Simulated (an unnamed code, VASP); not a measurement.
# BAs: VASP beside the unnamed code

Wanted: the spread between two codes on one cell, functional and k mesh. The cell is taken from a series of runs on this material, whose earlier steps may have relaxed, scaled, displaced or heated it; both programs get it as it stands.

Calculated with the unnamed code; plane waves, with VASP 6.6.1 beside it; PBE.

### 1. Starting point

The cell holds 2 atoms: 1 B and 1 As. Cell: a = 3.384 Å, b = 3.410 Å, c = 23.800 Å, α = 90.0°, β = 90.0°, γ = 119.8°. Vacuum lies along c.

### 2. The unnamed code: zone-centre phonons, PBE, pair 1

The unnamed code runs on its PAW soft_1 files.

Second derivatives magnify differences that forces hide, and they need a tight electronic threshold.

Contents of input.yaml:

```yaml
crystal:
  lattice:
    - [3.3844683208, 0.0, 0.0]
    - [-1.6922341604, 2.9603458995, 0.0]
    - [0.0, 0.0, 23.8]
  atoms:
    - { symbol: B, position: [0.3337270233, 0.6674540466, 0.4201680672] }
    - { symbol: As, position: [0.6662729767, 0.3325459534, 0.4201680672] }
  periodic: [true, true, false]
kpoints:
  mp_grid: { grid: [9, 9, 1] }
hamiltonian:
  xc: pbe
  pseudopotentials: { kind: paw, paw: { folder: soft_1 } }
scf:
  occupations: { method: fixed }
output:
  eigenvalues: true
phonons:
  method: dfpt
```

Command:

```
$ dft run input.yaml --threads 4 --pin off --max-ram 16384MiB --backend cpu --events-out ev --progress --plain --runs-dir out
```

Numbers of over 12 decimals in the logs are rounded to 6 here.

The program printed:

```text
Warning: crystal.symmetry: narrowed to the stabiliser of the run's FFT grids — unitary ops 4 → 2. A phonons.method: dfpt run fills in the rows of the dynamical matrix that it does not solve by its symmetry operations, which is exact only for operations that map its FFT grids onto themselves: filled in by any other, the frequencies could depend on the order in which like atoms are typed, or, by more than the grids' own error, on where the crystal sits among the grids' points. Excluded: 2 operations. The run can therefore solve more perturbations, solve them on more k-points, or both, and cost more. [rest of the remark cut]
Engine: dft, aarch64-unknown-linux-gnu
Pseudopotentials: kind: paw
Pseudopotential: B, paw, valence charge 3, recommended cutoff 420 eV (normal), soft_1/B.paw
Pseudopotential: As, paw, valence charge 15, recommended cutoff 420 eV (normal), soft_1/As.paw
Functional definition: PBE
  parameter kappa = 0.804
  parameter beta = 0.066725
  exchange = pbe_x(kappa = kappa, mu = beta*pi^2/3)
  correlation = pbe_c(beta = beta)
Crystal: 2 atoms, lattice volume = 238.457 Å³
Basis set: ecut = 420 eV, 4679 PW (Γ), exchange–correlation on 48×48×320 points (8 copies of the dense FFT grid, shifted against one another)
Bands: 13, of which v1, the nominal top of the filled ones, is band 9 counted from 1 (8 counted from 0)
Symmetry: 4 space group operations
k-points: 25 of 81 (irreducible under 2 space group operations, time reversal used)
Non-local potential: B, projectors of the file, l = 0: 2, l = 1: 2, l = 2: 1
Non-local potential: As, projectors of the file, l = 0: 2, l = 1: 2, l = 2: 3, l = 3: 1
PAW form: soft (Blöchl's): semilocal exchange-correlation on the pseudo side does not see the compensation charge
PAW one-centre angular grid: B, 110 points (default); XC on 64 Gauss nodes
PAW one-centre angular grid: As, 590 points (default); XC on 64 Gauss nodes
Initial density: superposition of atomic densities (neutral atoms: chi_scale 0, normalization atom)
Initial wavefunctions: pseudopotential atomic-orbital guess
Functional: x = pbe(κ = 0.804, μ = 0.219515), c = pbe(β = 0.066725)
SCF iter   1: F=—  HF=-5011.951524 eV  |F-HF|=—  |Δ(HF+E_count)|=         —  Δρ=2.57e-2  dr2=2.23e0  ethr=3.10e-3  ⟨swp⟩=5.9  Hψ=1903  notcnv=0  defer=44
preconditioner: auto → none  [insulator: Δε(μ)=0.149 eV  Ē_g=11.449 eV  n_scr=12 (ndim 8)  ℏωp=6.8 eV  f_vac=0.792  ε∞_Penn≈1.4]
SCF iter   2: F=—  HF=-5011.454008 eV  |F-HF|=—  |Δ(HF+E_count)|=   4.98e-1  Δρ=1.27e-2  dr2=4.40e-1  ethr=3.10e-3  ⟨swp⟩=4.2  Hψ=846  notcnv=0  defer=47
SCF iter   3: F=—  HF=-5011.349704 eV  |F-HF|=—  |Δ(HF+E_count)|=   1.04e-1  Δρ=5.08e-3  dr2=3.77e-2  ethr=2.45e-3  ⟨swp⟩=2.8  Hψ=582  notcnv=0  defer=48
SCF iter   4: F=—  HF=-5011.344657 eV  |F-HF|=—  |Δ(HF+E_count)|=   5.05e-3  Δρ=1.10e-3  dr2=1.81e-3  ethr=2.10e-4  ⟨swp⟩=3.7  Hψ=677  notcnv=0  defer=49
SCF iter   5: F=—  HF=-5011.344496 eV  |F-HF|=—  |Δ(HF+E_count)|=   1.60e-4  Δρ=2.07e-4  dr2=6.78e-5  ethr=1.01e-5  ⟨swp⟩=3.4  Hψ=721  notcnv=0  defer=50
SCF iter   6: F=—  HF=-5011.344510 eV  |F-HF|=—  |Δ(HF+E_count)|=   1.37e-5  Δρ=3.52e-5  dr2=2.07e-6  ethr=3.77e-7  ⟨swp⟩=3.1  Hψ=563  notcnv=0  defer=49
SCF iter   7: F=—  HF=-5011.344504 eV  |F-HF|=—  |Δ(HF+E_count)|=   6.16e-6  Δρ=1.34e-5  dr2=5.77e-7  ethr=1.15e-8  ⟨swp⟩=3.3  Hψ=590  notcnv=0  defer=48
SCF iter   8: F=—  HF=-5011.344503 eV  |F-HF|=—  |Δ(HF+E_count)|=   1.31e-7  Δρ=4.01e-6  dr2=5.18e-8  ethr=3.20e-9  ⟨swp⟩=2.1  Hψ=420  notcnv=0  defer=48
SCF iter   9: F=—  HF=-5011.344503 eV  |F-HF|=—  |Δ(HF+E_count)|=   1.43e-8  Δρ=6.63e-7  dr2=1.39e-9  ethr=2.88e-10  ⟨swp⟩=2.4  Hψ=463  notcnv=0  defer=48
SCF iter  10: F=-5011.344503 eV  HF=-5011.344503 eV  |F-HF|=0.00e0  |Δ(HF+E_count)|=  4.06e-10  Δρ=1.00e-7  dr2=2.21e-11  ethr=1.00e-12  ⟨swp⟩=17.8  Hψ=3184  notcnv=0
SCF 1 converged in 10 iterations: F = -5011.344503 eV  dr2 = 2.21e-11
  greatest PAW one-centre occupation: 0.999 electrons in one spin orbital (limit 2), on the As atom at site 1 (counted from 0), in its partial waves of l = 2
DFPT response loops at Γ: preconditioner auto → none (the input reference at scf.mixing.eps_inf says where Resta's filter doesn't serve); β = 0.50; Broyden in place of MSR1
SCF converged after 10 iterations
Free energy (F): -5011.344503 eV
Harris-Foulkes:  -5011.344503 eV  (|F-HF|=0.00e0)
Internal energy: -5011.344503 eV  (E = F + TS)
E sigma→0 (E₀):  -5011.344503 eV
Fermi energy:    -4.931758 eV
--- Per-component energies (eV) ---
  E_band       = -492.039801
  E_kinetic    = 143.575771
  E_local      = -17775.520867  (includes V_loc(G=0)·N_el)
  E_nonlocal   = -384.092265
  E_hartree    = 8874.902376
  E_xc         = -101.433381
  E_vxc        = -109.959349  (∫ρ·V_xc dr)
  E_paw        = -2092.214751  (= ΣΔE_a)
  E_vpaw       = -115.847907  (= ΣTr[D̂ρ^β])
  E_aug_tail   = 0.000001  (compensation charges beyond the density's cutoff)
  E_ewald      = 6323.438612
  E_smearing   = -0.000000  (= −TS)
  E_closure    = -0.000000  (closes the sum)
  Σ components = -5011.344503   (vs F -5011.344503, Δ=0.00e0)
--- Band table (eV; the first three rows and the last of 25) ---
  k-point 0: bands = [... 5 lower, -18.6711, -8.7853, -6.5254, -6.4287, -1.4200 (-1.4200°), -1.2075 (-1.2076°), -0.2613, -0.1875]
  k-point 1: bands = [... 5 lower, -18.5054, -8.5969, -7.5784, -6.7688, -1.1431 (-1.1431°), -0.9930 (-0.9931°), -0.0579, 0.2682]
  k-point 2: bands = [... 5 lower, -18.0203, -9.5510, -8.0422, -7.4495, -1.5494, -0.4299 (-0.4300°), 0.1081, 0.6254]
  k-point 24: bands = [... 5 lower, -16.8109, -11.7224, -9.5967, -6.6123, -2.2403, 0.1828, 1.1977, 1.7639]
  ° read free of the cell's end (the report's vacuum.weakly_bound_levels)
--- Phonons (Γ-DFPT): 6 representative perturbations + reference, on 25 of 81 k-points (Σ response iterations 25) ---
  ASR residual: 1.973e-4 → 0.000e0 eV/Å²; symmetrization residual: 2.107e-6 eV/Å²
  The last average, over the group as it would stand without the narrowing to the FFT grids, took up to 2.125e-7 eV/Å² of the zone centre's force constants
  ASR residual per site (eV/Å²): 1.92e-4 1.97e-4
  Γ frequencies (cm⁻¹): 0.00 0.00 0.00 189.00 787.03 792.99
  non-analytic LO–TO correction: not included (Born effective charges unavailable; polar crystals: no LO–TO splitting at Γ)
```

Wall time 11 s (4 threads of Arm Neoverse V2, shared host); peak memory 0.7 GiB.

### 3. VASP: zone-centre phonons, PBE, pair 1

The same cell, functional and mesh now go to VASP, with its own data sets.

Lines of VASP's logs that name or quote its potential files are left out.

Contents of INCAR:

```
SYSTEM = BAs
PREC = Accurate
ENCUT = 500
EDIFF = 1E-08
NELM = 120
ISMEAR = 0
SIGMA = 0.01
LREAL = .FALSE.
ALGO = Normal
GGA = PE
NBANDS = 10
LORBIT = 11
LWAVE = .FALSE.
LCHARG = .FALSE.
ISIF = 2
LDIPOL = .TRUE.
IDIPOL = 3
DIPOL = 0.5 0.5 0.42
LVHAR = .TRUE.
IBRION = 8
LASPH = .TRUE.
GGA_COMPAT = .FALSE.
EFERMI = MIDGAP
NELMDL = -8
KPAR = 2
```

Contents of POSCAR:

```
BAs
1.0
    3.3844683208      0.0000000000      0.0000000000
   -1.6922341604      2.9603458995      0.0000000000
    0.0000000000      0.0000000000     23.8000000000
B As
1 1
Direct
    0.3337270233      0.6674540466      0.4201680672
    0.6662729767      0.3325459534      0.4201680672
```

Contents of KPOINTS:

```
Automatic mesh
0
Gamma
9 9 1
0 0 0
```

PAW data sets: B and As (PBE family, release 64).

Command:

```
$ mpirun -np 2 vasp_std
```

The program printed:

```text
[banner, memory and clock lines left out]
running    2 mpi-ranks, on    1 nodes
 distrk:  each k-point on    1 cores,    2 groups
 distr:  one band on    1 cores,    1 groups

 POSCAR found type information on POSCAR B As
 POSCAR found :  2 types and       2 ions
 LDA part: xc-table for (Slater+PW92), standard interpolation
 POSCAR, INCAR and KPOINTS ok, starting setup
 FFT: planning ... GRIDC
 FFT: planning ... GRID_SOFT
 FFT: planning ... GRID
 WAVECAR not read
 entering main loop
       N       E                     dE             d eps       ncg     rms          rms(c)
DAV:   1     0.499651494917E+02    0.49965E+02   -0.23462E+03   500   0.493E+02
DAV:   2    -0.631740641315E+01   -0.56283E+02   -0.49615E+02   730   0.845E+01
DAV:   3    -0.112281680697E+02   -0.49108E+01   -0.49027E+01   732   0.370E+01
DAV:   4    -0.112853084275E+02   -0.57140E-01   -0.57129E-01   794   0.435E+00
DAV:   5    -0.112856166346E+02   -0.30821E-03   -0.30819E-03   728   0.251E-01
DAV:   6    -0.112856217633E+02   -0.51287E-05   -0.51286E-05   762   0.238E-02
DAV:   7    -0.112856217740E+02   -0.10642E-07   -0.10642E-07   766   0.117E-03
DAV:   8    -0.112856217742E+02   -0.21976E-09   -0.21763E-09   824   0.112E-04    0.482E+00
DAV:   9    -0.107321970902E+02    0.55342E+00   -0.27914E+00   618   0.586E+00    0.235E+00
DAV:  10    -0.106649858536E+02    0.67211E-01   -0.12464E-01   728   0.191E+00    0.110E+00
DAV:  11    -0.106410554572E+02    0.23930E-01   -0.57245E-02   670   0.113E+00    0.191E-01
DAV:  12    -0.106402526957E+02    0.80276E-03   -0.14127E-03   822   0.190E-01    0.125E-01
DAV:  13    -0.106387583989E+02    0.14943E-02   -0.95642E-04   752   0.161E-01    0.558E-02
DAV:  14    -0.106387381901E+02    0.20209E-04   -0.53809E-05   664   0.330E-02    0.440E-02
[...]
DAV:  19    -0.106398912480E+02   -0.45122E-04   -0.28696E-06   706   0.672E-03    0.641E-03
DAV:  20    -0.106399244712E+02   -0.33223E-04   -0.28577E-06   620   0.615E-03    0.260E-03
DAV:  21    -0.106399336785E+02   -0.92074E-05   -0.35979E-07   680   0.229E-03    0.193E-03
DAV:  22    -0.106399375903E+02   -0.39118E-05   -0.13059E-07   620   0.123E-03    0.249E-04
DAV:  23    -0.106399385290E+02   -0.93873E-06   -0.13915E-08   648   0.405E-04    0.322E-04
DAV:  24    -0.106399388029E+02   -0.27389E-06   -0.29831E-09   580   0.187E-04    0.688E-05
DAV:  25    -0.106399388521E+02   -0.49224E-07   -0.25237E-10   668   0.655E-05    0.125E-05
DAV:  26    -0.106399388593E+02   -0.72027E-08    0.34019E-11   550   0.257E-05
   1 F= -.10639939E+02 E0= -.10639939E+02  d E =0.000000E+00
 Linear response reoptimize wavefunctions to high precision
DAV:   1    -0.106399388609E+02   -0.15339E-08    0.65261E-11   596   0.138E-05
DAV:   2    -0.106399388608E+02    0.88789E-10    0.86764E-11   702   0.114E-06
 Linear response DOF=           6
 Linear response progress:
  Degree of freedom:   1/  6
       N       E                     dE             d eps       ncg     rms          rms(c)
RMM:   1    -0.445207658402E-01   -0.44521E-01    0.17124E-02  1726   0.115E+00
RMM:   2    -0.423328586204E-01    0.21879E-02   -0.16340E-03  1411   0.245E-01    0.110E-01
RMM:   3    -0.423525226484E-01   -0.19664E-04   -0.27087E-04  1305   0.882E-02    0.593E-02
RMM:   4    -0.426500864676E-01   -0.29756E-03   -0.25509E-04  1305   0.825E-02    0.784E-03
RMM:   5    -0.426069717232E-01    0.43115E-04   -0.47034E-06  1381   0.139E-02    0.118E-03
RMM:   6    -0.426051154131E-01    0.18563E-05   -0.11172E-07  1455   0.217E-03    0.392E-04
RMM:   7    -0.426037758566E-01    0.13396E-05   -0.54563E-09  1539   0.550E-04    0.963E-05
RMM:   8    -0.426045389458E-01   -0.76309E-06   -0.11795E-09  1594   0.198E-04    0.192E-05
RMM:   9    -0.426044735643E-01    0.65381E-07   -0.85555E-10  1590   0.563E-05    0.351E-06
RMM:  10    -0.426045036630E-01   -0.30099E-07   -0.10643E-09  1687   0.153E-05    0.217E-06
RMM:  11    -0.426044924533E-01    0.11210E-07   -0.33970E-09  1553   0.109E-05    0.466E-07
RMM:  12    -0.426044973616E-01   -0.49083E-08   -0.87934E-09  1597   0.756E-06    0.134E-07
 first order change of Fermi-energy  -0.95465E-04
 force on displaced ion       1 direction 1 : -22.277   0.034   0.000
 Linear response progress:
  Degree of freedom:   2/  6
       N       E                     dE             d eps       ncg     rms          rms(c)
RMM:   1    -0.441808818989E-01   -0.44181E-01    0.19346E-02  1048   0.115E+00
RMM:   2    -0.422454512643E-01    0.19354E-02   -0.17234E-03   876   0.249E-01    0.111E-01
RMM:   3    -0.422587648319E-01   -0.13314E-04   -0.27735E-04   783   0.888E-02    0.593E-02
RMM:   4    -0.425540234791E-01   -0.29526E-03   -0.26618E-04   805   0.835E-02    0.783E-03
RMM:   5    -0.425080153748E-01    0.46008E-04   -0.50173E-06   862   0.141E-02    0.120E-03
RMM:   6    -0.425068340509E-01    0.11813E-05   -0.13667E-07   904   0.222E-03    0.414E-04
RMM:   7    -0.425054142964E-01    0.14198E-05   -0.16214E-08   951   0.597E-04    0.112E-04
RMM:   8    -0.425062045612E-01   -0.79026E-06   -0.37569E-09   989   0.223E-04    0.260E-05
RMM:   9    -0.425060248266E-01    0.17973E-06   -0.48877E-11   962   0.658E-05    0.966E-06
RMM:  10    -0.425061026368E-01   -0.77810E-07    0.55029E-12   983   0.308E-05    0.521E-06
RMM:  11    -0.425060487301E-01    0.53907E-07   -0.29696E-10  1043   0.280E-05    0.450E-06
[...]
RMM:   1    -0.437957543854E-01   -0.43796E-01   -0.37248E-03  1108   0.889E-01
RMM:   2    -0.438084659914E-01   -0.12712E-04   -0.59620E-04   937   0.122E-01    0.107E-01
RMM:   3    -0.437890161767E-01    0.19450E-04   -0.75779E-05   905   0.488E-02    0.607E-02
RMM:   4    -0.439999076711E-01   -0.21089E-03   -0.86998E-05   991   0.510E-02    0.882E-03
RMM:   5    -0.439812887844E-01    0.18619E-04   -0.52830E-06  1015   0.121E-02    0.213E-03
RMM:   6    -0.439985762296E-01   -0.17287E-04   -0.84959E-07   981   0.356E-03    0.150E-03
RMM:   7    -0.440436359379E-01   -0.45060E-04   -0.32184E-06  1020   0.534E-03    0.599E-04
RMM:   8    -0.440458766456E-01   -0.22407E-05   -0.82084E-07  1040   0.231E-03    0.295E-04
RMM:   9    -0.440461351752E-01   -0.25853E-06   -0.32169E-07  1056   0.126E-03    0.161E-04
RMM:  10    -0.440439091732E-01    0.22260E-05   -0.20574E-07  1060   0.984E-04    0.856E-05
RMM:  11    -0.440420815719E-01    0.18276E-05   -0.74305E-08  1067   0.629E-04    0.347E-05
RMM:  12    -0.440419986083E-01    0.82964E-07   -0.37211E-09  1083   0.120E-04    0.154E-05
RMM:  13    -0.440417238080E-01    0.27480E-06   -0.99621E-10  1068   0.998E-05    0.856E-06
RMM:  14    -0.440418106271E-01   -0.86819E-07   -0.22626E-10  1087   0.611E-05    0.514E-06
RMM:  15    -0.440420878283E-01   -0.27720E-06    0.54589E-10  1078   0.344E-05    0.287E-06
RMM:  16    -0.440423465054E-01   -0.25868E-06    0.10150E-09  1065   0.186E-05    0.146E-06
RMM:  17    -0.440424664387E-01   -0.11993E-06    0.71975E-10  1000   0.150E-05    0.136E-06
RMM:  18    -0.440424913585E-01   -0.24920E-07    0.16591E-09   956   0.110E-05    0.333E-07
RMM:  19    -0.440424934406E-01   -0.20821E-08    0.29292E-09   922   0.877E-06    0.144E-07
 first order change of Fermi-energy   0.35144E-01
 force on displaced ion       1 direction 3 :   0.000   0.000   1.674
 Linear response progress:
  Degree of freedom:   4/  6
       N       E                     dE             d eps       ncg     rms          rms(c)
RMM:   1    -0.404352427860E-01   -0.40435E-01    0.50255E-02  1755   0.121E+00
RMM:   2    -0.393755319272E-01    0.10597E-02   -0.16942E-03  1437   0.268E-01    0.116E-01
RMM:   3    -0.394044199914E-01   -0.28888E-04   -0.79366E-05  1307   0.550E-02    0.677E-02
RMM:   4    -0.396339161512E-01   -0.22950E-03   -0.57631E-05  1413   0.468E-02    0.504E-03
RMM:   5    -0.396143248359E-01    0.19591E-04   -0.15642E-06  1472   0.778E-03    0.189E-03
RMM:   6    -0.396086165190E-01    0.57083E-05   -0.23249E-08  1470   0.228E-03    0.622E-04
RMM:   7    -0.396115665975E-01   -0.29501E-05   -0.39199E-08  1495   0.794E-04    0.161E-04
RMM:   8    -0.396113523916E-01    0.21421E-06   -0.78905E-09  1567   0.242E-04    0.292E-05
RMM:   9    -0.396113454163E-01    0.69753E-08   -0.33513E-10  1624   0.483E-05    0.754E-06
 first order change of Fermi-energy   0.10718E-04
 force on displaced ion       2 direction 1 : -22.278   0.045   0.000
 Linear response progress:
  Degree of freedom:   5/  6
       N       E                     dE             d eps       ncg     rms          rms(c)
RMM:   1    -0.400151530527E-01   -0.40015E-01    0.56625E-02  1070   0.121E+00
RMM:   2    -0.395493636394E-01    0.46579E-03   -0.17068E-03   885   0.267E-01    0.117E-01
RMM:   3    -0.395776422255E-01   -0.28279E-04   -0.88128E-05   792   0.559E-02    0.681E-02
RMM:   4    -0.398080431693E-01   -0.23040E-03   -0.58794E-05   863   0.472E-02    0.516E-03
RMM:   5    -0.397926638713E-01    0.15379E-04   -0.17157E-06   923   0.742E-03    0.241E-03
RMM:   6    -0.397824636101E-01    0.10200E-04   -0.37261E-07   895   0.297E-03    0.567E-04
RMM:   7    -0.397855843394E-01   -0.31207E-05   -0.20209E-08   970   0.762E-04    0.220E-04
RMM:   8    -0.397855557803E-01    0.28559E-07    0.79725E-09   964   0.321E-04    0.439E-05
RMM:   9    -0.397856285120E-01   -0.72732E-07    0.17674E-09  1021   0.449E-05    0.199E-05
RMM:  10    -0.397856732072E-01   -0.44695E-07   -0.13248E-10   971   0.413E-05    0.545E-06
RMM:  11    -0.397857286228E-01   -0.55416E-07    0.19850E-10  1045   0.169E-05    0.496E-06
RMM:  12    -0.397857414360E-01   -0.12813E-07   -0.19744E-09  1053   0.236E-05    0.207E-06
RMM:  13    -0.397857149988E-01    0.26437E-07   -0.20816E-09  1073   0.130E-05    0.144E-06
RMM:  14    -0.397857053262E-01    0.96726E-08   -0.36491E-09  1049   0.988E-06    0.507E-07
 first order change of Fermi-energy   0.16647E-01
 force on displaced ion       2 direction 2 :  -0.000 -21.952   0.000
 Linear response progress:
  Degree of freedom:   6/  6
       N       E                     dE             d eps       ncg     rms          rms(c)
RMM:   1    -0.646262912596E-01   -0.64626E-01    0.16976E-02  1145   0.849E-01
RMM:   2    -0.648316269194E-01   -0.20534E-03   -0.57647E-04   942   0.138E-01    0.683E-02
RMM:   3    -0.641727714562E-01    0.65886E-03   -0.62814E-04   896   0.952E-02    0.357E-02
RMM:   4    -0.641510853753E-01    0.21686E-04   -0.23691E-04   969   0.576E-02    0.174E-02
RMM:   5    -0.644189326174E-01   -0.26785E-03   -0.18122E-05  1020   0.226E-02    0.474E-03
RMM:   6    -0.645800248949E-01   -0.16109E-03   -0.10485E-05  1021   0.116E-02    0.249E-03
RMM:   7    -0.646679320296E-01   -0.87907E-04   -0.51344E-06   983   0.714E-03    0.148E-03
RMM:   8    -0.646733749262E-01   -0.54429E-05   -0.56293E-06  1039   0.561E-03    0.440E-04
RMM:   9    -0.646668123142E-01    0.65626E-05   -0.86798E-07  1070   0.208E-03    0.310E-04
RMM:  10    -0.646566715953E-01    0.10141E-04   -0.43128E-07  1044   0.155E-03    0.146E-04
RMM:  11    -0.646512620163E-01    0.54096E-05   -0.55437E-08  1008   0.559E-04    0.589E-05
RMM:  12    -0.646495999480E-01    0.16621E-05   -0.50577E-09  1062   0.219E-04    0.250E-05
RMM:  13    -0.646486770618E-01    0.92289E-06   -0.26395E-09  1073   0.140E-04    0.993E-06
RMM:  14    -0.646488027841E-01   -0.12572E-06   -0.28082E-10  1056   0.375E-05    0.921E-06
RMM:  15    -0.646491761733E-01   -0.37339E-06   -0.37466E-10  1057   0.458E-05    0.451E-06
RMM:  16    -0.646499094792E-01   -0.73331E-06   -0.42449E-10  1065   0.246E-05    0.456E-06
RMM:  17    -0.646501214854E-01   -0.21201E-06   -0.10426E-09  1043   0.154E-05    0.134E-06
RMM:  18    -0.646502359936E-01   -0.11451E-06   -0.38165E-09   964   0.148E-05    0.276E-07
RMM:  19    -0.646502430496E-01   -0.70560E-08   -0.11028E-08   967   0.117E-05    0.141E-07
 first order change of Fermi-energy   0.57211E-01
 force on displaced ion       2 direction 3 :   0.000   0.000  -5.942
 Linear response finished
```

### Going back: the dipole correction in a response run

The input of VASP's phonon run in step 3 combines linear response (IBRION = 8) with the dipole correction (LDIPOL). VASP doesn't warn of that, but in this version the combination can spoil the modes that move atoms along the normal. The modes show it: a free slab can be moved in any direction at no cost, so three of them must be zero, yet only two lie within 10 cm⁻¹ of zero.

The rerun leaves the dipole correction out. Changes to INCAR:

```diff
-LDIPOL = .TRUE.
-IDIPOL = 3
-DIPOL = 0.5 0.5 0.42
-LVHAR = .TRUE.
-KPAR = 2
+KPAR = 4
```

KPAR shares the k points among the ranks. Before and after:

| run | LDIPOL |
| --- | --- |
| first run | on |
| rerun | off |
| finite displacements | on |

The modes in cm⁻¹, with imaginary ones negative and each column sorted, so that a row need not be the same vibration throughout:

| no. | first run | rerun | finite displacements | unnamed code, unchanged |
| --- | --- | --- | --- | --- |
| 1 | -219.3 | -0.1 | 0.0 | 0.0 |
| 2 | -0.1 | 0.0 | 0.0 | 0.0 |
| 3 | 0.0 | 0.0 | 0.0 | 0.0 |
| 4 | 165.9 | 184.3 | 184.5 | 189.0 |
| 5 | 794.7 | 794.7 | 794.9 | 787.0 |
| 6 | 800.7 | 800.7 | 800.9 | 793.0 |

Finite displacements (IBRION = 6) are an independent check, and do work with the dipole correction. Row by row, the rerun and that check differ by at most 0.3 cm⁻¹. Differences are taken before rounding. The first run was on 2 MPI ranks of Intel Xeon Platinum 8488C (Sapphire Rapids), shared host. The new runs used another build of VASP 6.6.1, on 4 MPI ranks of AMD EPYC (Zen 3) in a virtual machine, shared host.

Row by row, the first run and the rerun differ most at no. 1 (-219.3 against -0.1 cm⁻¹) and no. 4 (165.9 against 184.3 cm⁻¹). Row by row, the rerun and the unnamed code differ by at most 7.8 cm⁻¹. The new values replace the first ones. The other numbers above are still those of the first settings.

[end of part 1 of 2]

[Lines on the potential files, build, host, timing and source positions are cut from VASP's logs without a mark.]

[Logs are printed without paths, hosts, clocks, repeated set-up lines and the standing remarks that a program may print on its own settings, such as how far it seeks lower states.]

[Hosts, paths, dates, database ids (printed as entryN), source tags and the programs' standing remarks are cut or masked in the printed files.]

[VASP runs that did not converge can be left out without a line of their own.]
